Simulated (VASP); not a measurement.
# Mg16O17 (a cell with a defect) (O interstitial hop between voids) in VASP: a series of runs

Runs on Mg16O17 (a cell with a defect) (O interstitial hop between voids). Level: PBE. Tasks: single point.

Program: VASP 6.6.1. These are calculated values, not measurements. Logs are shortened: lines on timing, memory, paths and dates and some standing lists are left out, and cuts for length are marked.

## 1. The cell of the first run

The cell holds a defect, 33 atoms: a = 7.369 Å, b = 7.369 Å, c = 7.369 Å, α = 109.47°, β = 109.47°, γ = 109.47°.

## 2. Single point, PBE

Contents of INCAR:

```
  ALGO = Normal
  EDIFF = 1E-6
  ENCUT = 520
  GGA = PE
  GGA_COMPAT = F
  ISIF = 2
  ISMEAR = -1
  LASPH = T
  LCHARG = F
  LREAL = Auto
  LWAVE = F
  NBANDS = 153
  NELM = 120
  PREC = Accurate
  SIGMA = 0.01
```

Contents of KPOINTS:

```
Automatic mesh
0
Gamma
  1 1 1
  0.25 0.25 0.25
```

Contents of POSCAR:

```
Mg16O17
1.0
   -4.2543812300      4.2543812300      4.2543812300
    4.2543812300     -4.2543812300      4.2543812300
    4.2543812300      4.2543812300     -4.2543812300
Mg O
16 17
Direct
   -0.0002861133     -0.0001106779      0.0072632897
   -0.0010079077      0.2495286401      0.7569118793
   -0.0002970853      0.4998806165      0.5072575693
    0.0004351471      0.7502504177      0.2576334200
    0.2493558264     -0.0008309071      0.7569121167
    0.2348433686      0.2350167962      0.5085781451
    0.2348391744      0.4998838370      0.2410701270
    0.2493433749      0.7502447435      0.0072611319
    0.4997062006     -0.0001223540      0.5072590335
    0.4997090915      0.2350148017      0.2410728372
    0.4997111287      0.4998869712      0.0073074912
    0.4997055672      0.7647661262      0.7734533774
    0.7500759291      0.0006111101      0.2576339999
    0.7500690783      0.2495176748      0.0072584388
    0.7645839305      0.4998803823      0.7734580477
    0.7645824948      0.7647575769      0.5059596718
   -0.0002944269     -0.0001192256      0.5072526394
    0.0023165689      0.2511841203      0.2585635659
   -0.0002793341      0.4998839411      0.0072603837
   -0.0028962822      0.7485944759      0.7559589791
    0.2510094815      0.0024913607      0.2585640710
    0.2403274658      0.2405042361     -0.0085476066
    0.2402884335      0.4998866444      0.7636575015
    0.2510110507      0.7485726715      0.5072581566
    0.4997097384     -0.0001029280      0.0072601163
    0.4997139807      0.2404615857      0.7636583986
    0.4997002689      0.4998778283      0.4100436107
    0.4997045277      0.7592873143      0.2508424899
    0.7484167616     -0.0027218686      0.7559577574
    0.7483957228      0.2511847846      0.5072576987
    0.7591147113      0.4998785185      0.2508440572
    0.7591067844      0.7592813609      0.0230717684
    0.4997212994      0.4998973383      0.6044927847
```

Potentials or basis: VASP PAW PBE potentials, release 64 (Mg_sv, O).

Launch:

```sh
> cat potpaw_PBE.64/Mg_sv/POTCAR potpaw_PBE.64/O/POTCAR > POTCAR
> mpirun -np 1 vasp_std > vasp.out
```

OUTCAR:

```text
EDIFF = 1E-6
   ENCUT = 520
   GGA = PE
   ISIF = 2
   ISMEAR = -1
   LASPH = T
   LREAL = Auto
   NELM = 120
   PREC = Accurate

 ion  position               nearest neighbor table
   1  1.000  1.000  0.007-  32 2.12  22 2.12  20 2.13  29 2.13  18 2.13  21 2.13
   2  0.999  0.250  0.757-  22 2.06  23 2.06  19 2.13  17 2.13
   3  1.000  0.500  0.507-  23 2.12  31 2.12  24 2.13  30 2.13  18 2.13  20 2.13
   4  0.000  0.750  0.258-  31 2.06  32 2.06  17 2.13  19 2.13
   5  0.249  0.999  0.757-  22 2.06  26 2.06  25 2.13  17 2.13
   6  0.235  0.235  0.509-  33 1.93  17 2.00  21 2.13  18 2.13
   7  0.235  0.500  0.241-  27 1.93  19 2.00  24 2.13  18 2.13
   8  0.249  0.750  0.007-  28 2.06  23 2.06  19 2.13  25 2.13
   9  0.500  1.000  0.507-  26 2.12  28 2.12  30 2.13  24 2.13  21 2.13  29 2.13
  10  0.500  0.235  0.241-  27 1.93  25 2.00  30 2.13  21 2.13
  11  0.500  0.500  0.007-
  12  0.500  0.765  0.773-  33 1.93  25 2.00  24 2.13  29 2.13
  13  0.750  0.001  0.258-  28 2.06  32 2.06  17 2.13  25 2.13
  14  0.750  0.250  0.007-  26 2.06  31 2.06  25 2.13  19 2.13
  15  0.765  0.500  0.773-  33 1.93  19 2.00  30 2.13  20 2.13
  16  0.765  0.765  0.506-  27 1.93  17 2.00  20 2.13  29 2.13
  17  1.000  1.000  0.507-   6 2.00  16 2.00  13 2.13   4 2.13   2 2.13   5 2.13
  18  0.002  0.251  0.259-   6 2.13   7 2.13   1 2.13   3 2.13
  19  1.000  0.500  0.007-   7 2.00  15 2.00   2 2.13   8 2.13  14 2.13   4 2.13
  20  0.997  0.749  0.756-  16 2.13  15 2.13   1 2.13   3 2.13
  21  0.251  0.002  0.259-   6 2.13  10 2.13   1 2.13   9 2.13
  22  0.240  0.241  0.991-   2 2.06   5 2.06   1 2.12
  23  0.240  0.500  0.764-   8 2.06   2 2.06   3 2.12
  24  0.251  0.749  0.507-  12 2.13   7 2.13   9 2.13   3 2.13
  25  0.500  1.000  0.007-  10 2.00  12 2.00   5 2.13  14 2.13   8 2.13  13 2.13
  26  0.500  0.240  0.764-  14 2.06   5 2.06   9 2.12
  27  0.500  0.500  0.410-  33 1.43   7 1.93  10 1.93  16 1.93
  28  0.500  0.759  0.251-   8 2.06  13 2.06   9 2.12
  29  0.748  0.997  0.756-  16 2.13  12 2.13   1 2.13   9 2.13
  30  0.748  0.251  0.507-  10 2.13  15 2.13   9 2.13   3 2.13
  31  0.759  0.500  0.251-  14 2.06   4 2.06   3 2.12
  32  0.759  0.759  0.023-   4 2.06  13 2.06   1 2.12
  33  0.500  0.500  0.604-  27 1.43  15 1.93  12 1.93   6 1.93

  LATTYP: Found a body centered cubic cell.
 ALAT       =     8.5087624600

  Lattice vectors:

 A1 = (  -4.2543812300,   4.2543812300,   4.2543812300)
 A2 = (   4.2543812300,  -4.2543812300,   4.2543812300)
 A3 = (   4.2543812300,   4.2543812300,  -4.2543812300)

Analysis of symmetry for initial positions (statically):
=====================================================================
 Subroutine PRICEL returns:
 Original cell was already a primitive cell.

 Routine SETGRP: Setting up the symmetry group for a
 body centered cubic supercell.

 Subroutine GETGRP returns: Found  2 space group operations
 (whereof  1 operations were pure point group operations)
 out of a pool of 48 trial point group operations.

The static configuration has the point symmetry C_1 .
 The point group associated with its full space group is C_1h.

Analysis of symmetry for dynamics (positions and initial velocities):
=====================================================================
 Subroutine PRICEL returns:
 Original cell was already a primitive cell.

 Routine SETGRP: Setting up the symmetry group for a
 body centered cubic supercell.

 Subroutine GETGRP returns: Found  2 space group operations
 (whereof  1 operations were pure point group operations)
 out of a pool of 48 trial point group operations.

The dynamic configuration has the point symmetry C_1 .
 The point group associated with its full space group is C_1h.

 Subroutine INISYM returns: Found  2 space group operations
 (whereof  1 operations are pure point group operations),
 and found     1 'primitive' translations

----------------------------------------------------------------------------------------

                                     Primitive cell

  volume of cell :     308.0131

[... 40 lines left out ...]
   TEBEG  =    0.0;   TEEND  =   0.0 temperature during run
   PSTRESS=    0.0 pullay stress
   NELECT =     262.0000    total number of electrons
   NUPDOWN=      -1.0000    fix difference up-down
   EMIN   =  10.00;   EMAX   =-10.00  energy-range for DOS
   EFERMI =   0.00;   METHOD = LEGACY
   ISMEAR =    -1;   SIGMA  =   0.01  broadening in eV -4-tet -1-fermi 0-gaus
   EFERMI_NEDOS =   21; number of points for ismear=-14 and -15
   IALGO  =     38    algorithm
   IMIX   =      4    mixing-type and parameters
     AMIX     =   0.40;   BMIX     =  1.00
     AMIX_MAG =   1.60;   BMIX_MAG =  1.00
  volume/ion in A,a.u.               =       9.33        62.99
  Fermi-wavevector in a.u.,A,eV,Ry     =   1.551144  2.931238 32.736278  2.406049
  Thomas-Fermi vector in A             =   2.655706
   LORBIT       =      0    0 simple, 1 ext, 2 COOP (PROOUT), +10 PAW based schemes
   GGA     = PE    functional components
   LHFCALC =     F    Hartree Fock is set to
   AEXX    =    0.0000 exact exchange contribution
   IVDW    =     0    specifies the selected vdW correction
   LEPSILON=     F    determine dielectric tensor
   LRPA    =     F    only Hartree local field effects (RPA)
 non-spin polarized calculation
  energy-cutoff  :      520.00
  volume of cell :      308.01
 maximum number of plane-waves:      8280
 NGX is ok and might be reduce to    54
   NGX = 27   NGY = 27   NGZ = 27

 number of electron     261.9999896 magnetization

 Free energy of the ion-electron system (eV)
  ---------------------------------------------------
  ext. energy  EPLUGINS =         0.00000000
  ---------------------------------------------------
  free energy    TOTEN  =      -192.55929348 eV

  energy without entropy =     -192.55929348  energy(sigma->0) =     -192.55929348

 E-fermi :   3.5569     XC(G=0): -11.3571

 val. band max:        3.1255189680   @ k =   0.2500   0.2500   0.2500
 cond. band min:       8.5249069926   @ k =   0.2500   0.2500   0.2500
 fundamental gap:      5.3993880246
 Fermi energy:         3.5569495198

 k-point     1 :       0.2500    0.2500    0.2500
  band No.  band energies     occupation
      1     -69.4573      2.00000
      2     -69.4026      2.00000
      3     -69.4022      2.00000
      4     -69.4016      2.00000
      5     -69.3987      2.00000
      6     -69.3983      2.00000
[... 135 lines left out ...]
    142      12.3759      0.00000
    143      12.4946      0.00000
 [bands above 143 left out]

------------------------ aborting loop because EDIFF is reached ----------------------------------------

  FORCE on cell =-STRESS in cart. coord.  units (eV):
  Direction    XX          YY          ZZ          XY          YZ          ZX
  --------------------------------------------------------------------------------------
  -------------------------------------------------------------------------------------
  Total       10.2541243     10.2541243     10.2481759      3.0400351     -3.0418360     -3.0418453
  in kB       53.3383965     53.3383965     53.3074553     15.8132076    -15.8225755    -15.8226237
  external PRESSURE =      53.3280828 kB  Pullay stress =       0.0000000 kB

 VOLUME and BASIS-vectors are now :
 -----------------------------------------------------------------------------
  energy-cutoff  :      520.00
  volume of cell :      308.01
      direct lattice vectors                 reciprocal lattice vectors
    -4.254381230  4.254381230  4.254381230     0.000000000  0.117525904  0.117525904
     4.254381230 -4.254381230  4.254381230     0.117525904  0.000000000  0.117525904
     4.254381230  4.254381230 -4.254381230     0.117525904  0.117525904  0.000000000

 POSITION                                       TOTAL-FORCE (eV/Angst)
 -----------------------------------------------------------------------------------
      0.03165      0.03015      8.47617         0.000857      0.000857     -0.002025
      0.03169      6.40869      2.09149        -0.000186     -0.008199     -0.008013
      0.03163      4.28450      4.22173         0.000671      0.001020     -0.001022
      4.28607     -2.09393      2.09763         0.000350      0.008124      0.007349
      6.41018      0.03020      2.09151        -0.008199     -0.000186     -0.008013
      2.16442      2.16295     -0.16472         0.002981      0.002981     -0.002011
[... 25 lines left out ...]
      0.09890      0.09741      6.36165        -0.010072     -0.010072     -0.002299
      2.57249      2.57099      1.68102         0.126168      0.126168     -0.125843
 -----------------------------------------------------------------------------------
    total drift:                                0.018732     -0.057579      0.021740

  FREE ENERGIE OF THE ION-ELECTRON SYSTEM (eV)
  ---------------------------------------------------
  free  energy   TOTEN  =      -192.5592934773 eV

  energy  without entropy=     -192.5592934773  energy(sigma->0) =     -192.55929348
```

It took 1.7 min on 1 thread of Intel Xeon Platinum 8375C at 2.90GHz (Ice Lake), shared host; peak memory 0.4 GiB.

What came out:

| Quantity | Value |
| --- | --- |
| Free energy | -192.5593 eV |
| Largest force | 0.218 eV/Å |
| Band gap on the k mesh | 5.40 eV |

Forces in eV/Å, atoms in the order of the input:
```
Mg   0.001  0.001 -0.002
Mg   0.000 -0.008 -0.008
Mg   0.001  0.001 -0.001
Mg   0.000  0.008  0.007
Mg  -0.008  0.000 -0.008
Mg   0.003  0.003 -0.002
Mg  -0.002 -0.003  0.001
Mg   0.008 -0.007 -0.001
Mg   0.001  0.001 -0.001
Mg  -0.003 -0.002  0.001
Mg  -0.001 -0.001  0.001
Mg   0.002  0.003 -0.003
Mg   0.008  0.000  0.007
Mg  -0.007  0.008 -0.001
Mg   0.003  0.002 -0.003
Mg  -0.002 -0.002  0.003
O   -0.001 -0.001  0.001
O    0.001  0.000  0.002
O   -0.001 -0.002  0.001
O    0.001 -0.001 -0.001
O    0.000  0.001  0.002
O    0.009  0.009  0.001
O   -0.011  0.003  0.011
O   -0.001  0.001  0.000
O   -0.002 -0.001  0.001
O    0.003 -0.011  0.011
O   -0.122 -0.122  0.125
O   -0.003  0.010 -0.009
O   -0.001  0.001 -0.001
O    0.001 -0.001  0.000
O    0.010 -0.003 -0.009
O   -0.010 -0.010 -0.002
O    0.126  0.126 -0.126
```

Caveat: the k points lie up to 1.04 Å⁻¹ apart; the cutoff is under 1.25 times the usual one of these potentials, so pressure, stress and relaxed cells hold a basis-set (Pulay) error.

## 3. Single point, PBE

Contents of INCAR:

```
SYSTEM = Mg16O17
ALGO = Normal ; EDIFF = 1E-6
ENCUT = 520 ; GGA = PE
GGA_COMPAT = .False. ; ISIF = 2
ISMEAR = -1 ; LASPH = .True.
LCHARG = .False. ; LREAL = Auto
LWAVE = .False. ; NBANDS = 153
NELM = 120 ; PREC = Accurate
SIGMA = 0.01
```

KPOINTS is that of step 2.

Contents of POSCAR:

```
Mg16O17
1.0
   -4.2543812300      4.2543812300      4.2543812300
    4.2543812300     -4.2543812300      4.2543812300
    4.2543812300      4.2543812300     -4.2543812300
Mg O
16 17
Direct
   -0.0092627507      0.0145645018      0.0150696575
   -0.0080274481      0.2496962618      0.7502060060
   -0.0066597600      0.4848054116      0.4852911443
   -0.0079501145      0.7496686797      0.2501885880
    0.2582053574      0.0145436707      0.7502124144
    0.2417829941      0.2490007061      0.4999745492
    0.2417281603      0.4993507060      0.2494303172
    0.2582349471      0.7497000564      0.0151248213
    0.4919971621     -0.0000624817      0.4997384352
    0.4920512467      0.2496597571      0.2502000994
    0.4920343265      0.4992629453      0.0004740389
    0.4920612228      0.7496713782      0.7501972130
    0.7425280578      0.0001206458      0.2509723741
    0.7424199785      0.2503698404      0.0006313077
    0.7258910185      0.4850259045      0.7502032595
    0.7258577318      0.7496772894      0.4852804995
   -0.0079561690     -0.0016311371      0.5014918277
   -0.0080258253      0.2496237244      0.2501372201
   -0.0078822789      0.5010439911     -0.0011042474
    0.0893477036      0.7496032217      0.7502143407
    0.2407564151     -0.0016506380      0.2475769308
    0.2407442097      0.2470677337     -0.0010987226
    0.2483890191      0.4903000906      0.7502003632
    0.2483852607      0.7496692831      0.4907233398
    0.5078477927      0.0091511049      0.0096616923
    0.4919585047      0.2498310958      0.7501968684
    0.4762380484      0.4902884875      0.4908600309
    0.4920537869      0.7496818578      0.2502430289
    0.7355585396      0.0090828473      0.7501935286
    0.7434237293      0.2523518117      0.5015111954
    0.7433496455      0.5009788660      0.2528013683
    0.7356111350      0.7496651671      0.0095556703
    0.8949757979      0.7497940605      0.7501877069
```

Potentials or basis: VASP PAW PBE potentials, release 64 (Mg_sv, O).

Launch:

```sh
> cat potpaw_PBE.64/Mg_sv/POTCAR potpaw_PBE.64/O/POTCAR > POTCAR
> mpirun -np 1 vasp_std > vasp.out
```

Run time: 80 s. Hardware: 1 thread of Intel Xeon 6975P-C (Granite Rapids), shared host; peak memory 0.4 GiB.

It converged, with:

```yaml
Free_energy: -192.5591 eV
Largest_force: 0.227 eV/Å
Band_gap_on_the_k_mesh: 5.40 eV
```

Forces in eV/Å, atoms in the order of the input:
```
Mg   0.002  0.000 -0.001
Mg  -0.001  0.001  0.003
Mg  -0.006  0.005  0.002
Mg   0.000  0.000  0.000
Mg  -0.003  0.003  0.004
Mg  -0.009 -0.008 -0.009
Mg  -0.006 -0.006 -0.006
Mg  -0.006  0.005  0.004
Mg   0.010 -0.008  0.012
Mg   0.002  0.000  0.000
Mg   0.006  0.007 -0.009
Mg   0.004 -0.004 -0.003
Mg   0.007  0.004 -0.005
Mg   0.008 -0.009  0.013
Mg  -0.006  0.005 -0.014
Mg   0.002  0.001 -0.002
O    0.002  0.001 -0.003
O    0.002  0.005  0.005
O    0.002 -0.003 -0.004
O   -0.120  0.118  0.130
O    0.001 -0.003  0.000
O   -0.001 -0.002 -0.002
O    0.004 -0.005  0.004
O    0.007  0.007 -0.007
O   -0.006 -0.006 -0.008
O   -0.010  0.011 -0.002
O    0.001  0.008  0.014
O   -0.003 -0.002  0.003
O   -0.012  0.012 -0.001
O    0.002 -0.003 -0.003
O    0.002  0.000  0.000
O   -0.008  0.000  0.012
O    0.133 -0.133 -0.126
```

Levels at points of the mesh, in eV from the valence-band top:
```tsv
k point	band 128	band 129	band 130	band 131	band 132	band 133	band 134	band 135
(0.25, 0.25, 0.25)	-0.51	-0.50	0.00	0.00	5.40	6.64	6.64	6.81
```

Caveat: the k points lie up to 1.04 Å⁻¹ apart; the cutoff is under 1.25 times the usual one of these potentials, so pressure, stress and relaxed cells hold a basis-set (Pulay) error.

## 4. Single point, PBE

Contents of INCAR:

```
SYSTEM = Mg16O17
ALGO = Normal
EDIFF = 1E-6
ENCUT = 520
GGA = PE
GGA_COMPAT = .False.
ISIF = 2
ISMEAR = -1
LASPH = .True.
LCHARG = .False.
LREAL = Auto
LWAVE = .False.
NBANDS = 153
NELM = 120
PREC = Accurate
SIGMA = 0.01
```

KPOINTS is that of step 3.

Contents of POSCAR:

```
Mg16O17
1.0
   -4.2543812300      4.2543812300      4.2543812300
    4.2543812300     -4.2543812300      4.2543812300
    4.2543812300      4.2543812300     -4.2543812300
Mg O
16 17
Direct
   -0.0092626866      0.0145645152      0.0150696415
   -0.0080274893      0.2496962408      0.7502059236
   -0.0066598404      0.4848054014      0.4852911360
   -0.0079501573      0.7496687127      0.2501885568
    0.2582053513      0.0145437131      0.7502123875
    0.2417829866      0.2490007225      0.4999744698
    0.2417281020      0.4993506423      0.2494302797
    0.2582349678      0.7497000921      0.0151248787
    0.4919971641     -0.0000624063      0.4997384778
    0.4920512260      0.2496598078      0.2502000743
    0.4920343022      0.4992629680      0.0004739820
    0.4920612157      0.7496714158      0.7501972267
    0.7425280738      0.0001206991      0.2509723371
    0.7424200675      0.2503698993      0.0006313492
    0.7258911068      0.4850259975      0.7502033380
    0.7258577295      0.7496772921      0.4852805586
   -0.0079562686     -0.0016311420      0.5014918468
   -0.0080258440      0.2496237273      0.2501373155
   -0.0078822273      0.5010439556     -0.0011042734
    0.0893476582      0.7496031332      0.7502142679
    0.2407563978     -0.0016506513      0.2475770137
    0.2407441752      0.2470676564     -0.0010987497
    0.2483890002      0.4903000900      0.7502002824
    0.2483852393      0.7496691828      0.4907233008
    0.5078477652      0.0091511545      0.0096616870
    0.4919584980      0.2498310430      0.7501968741
    0.4762381156      0.4902885725      0.4908601009
    0.4920538115      0.7496818756      0.2502429713
    0.7355585527      0.0090828720      0.7501935834
    0.7434237387      0.2523518561      0.5015112386
    0.7433495799      0.5009788462      0.2528013927
    0.7356110867      0.7496651869      0.0095556787
    0.8949758600      0.7497941128      0.7501877071
```

Launch:

```sh
> cat potpaw_PBE.64/Mg_sv/POTCAR potpaw_PBE.64/O/POTCAR > POTCAR
> mpirun -np 1 vasp_std > vasp.out
```

It took 89 s on 1 thread of Intel Xeon Platinum 8375C at 2.90GHz (Ice Lake), shared host; peak memory 0.4 GiB.

It converged, with:

| Quantity | Value |
| --- | --- |
| Free energy | -192.5591 eV |
| Largest force | 0.227 eV/Å |
| Band gap on the k mesh | 5.40 eV |

Forces on the atoms (eV/Å):
```
Mg   0.002  0.000 -0.001
Mg  -0.001  0.001  0.003
Mg  -0.006  0.005  0.002
Mg   0.000  0.000  0.000
Mg  -0.003  0.003  0.004
Mg  -0.009 -0.008 -0.009
Mg  -0.006 -0.006 -0.006
Mg  -0.006  0.005  0.004
Mg   0.010 -0.008  0.012
Mg   0.002  0.000  0.000
Mg   0.006  0.007 -0.009
Mg   0.004 -0.004 -0.003
Mg   0.007  0.004 -0.005
Mg   0.008 -0.009  0.013
Mg  -0.006  0.005 -0.014
Mg   0.002  0.001 -0.002
O    0.002  0.001 -0.003
O    0.002  0.005  0.005
O    0.002 -0.003 -0.004
O   -0.120  0.118  0.130
O    0.001 -0.003  0.000
O   -0.001 -0.002 -0.002
O    0.004 -0.005  0.004
O    0.007  0.007 -0.007
O   -0.006 -0.006 -0.008
O   -0.010  0.011 -0.002
O    0.001  0.008  0.014
O   -0.003 -0.002  0.003
O   -0.012  0.012 -0.001
O    0.002 -0.003 -0.003
O    0.002  0.000  0.000
O   -0.008  0.000  0.012
O    0.133 -0.133 -0.126
```

Levels at points of the mesh, in eV from the valence-band top:
```
           k point  band 129  band 130  band 131  band 132  band 133  band 134
(0.25, 0.25, 0.25)     -0.50      0.00      0.00      5.40      6.64      6.64
```

Caveat: the k points lie up to 1.04 Å⁻¹ apart; the cutoff is under 1.25 times the usual one of these potentials, so pressure, stress and relaxed cells hold a basis-set (Pulay) error.

A second look at the settings:

A setting needs another look in the VASP runs behind these results. With these potentials the plane-wave cutoff is too low for an accurate stress. An incomplete basis shows most in the stress, where it acts as a false pressure (Pulay stress), and so also in a relaxed cell. The usual choice for stresses is about 1.3 times the largest ENMAX.

Each run in the table below was done again with the change shown and all else as before. Rows with the same label are different runs.

| run | change | quantity | first run | second run |
| --- | --- | --- | --- | --- |
| Mg16O17, PBE, 1×1×1 mesh, Mg_sv | ENCUT 520 → 650 | pressure (GPa) | 5.33 | 6.72 |
| Mg16O17, PBE, 1×1×1 mesh, Mg_sv | ENCUT 520 → 650 | largest force on an atom (eV/Å) | 0.227 | 0.195 |

As far as this setting goes, the second runs' values are the better ones. The other settings and the input cells are as before, and weren't tested. What the text above works out from the first values needs another look.

All runs used VASP 6.6.1, the later ones in a build with local bug fixes that don't change this comparison. The second runs took 144 s to 157 s each on one core of an Intel Xeon, on a shared host.
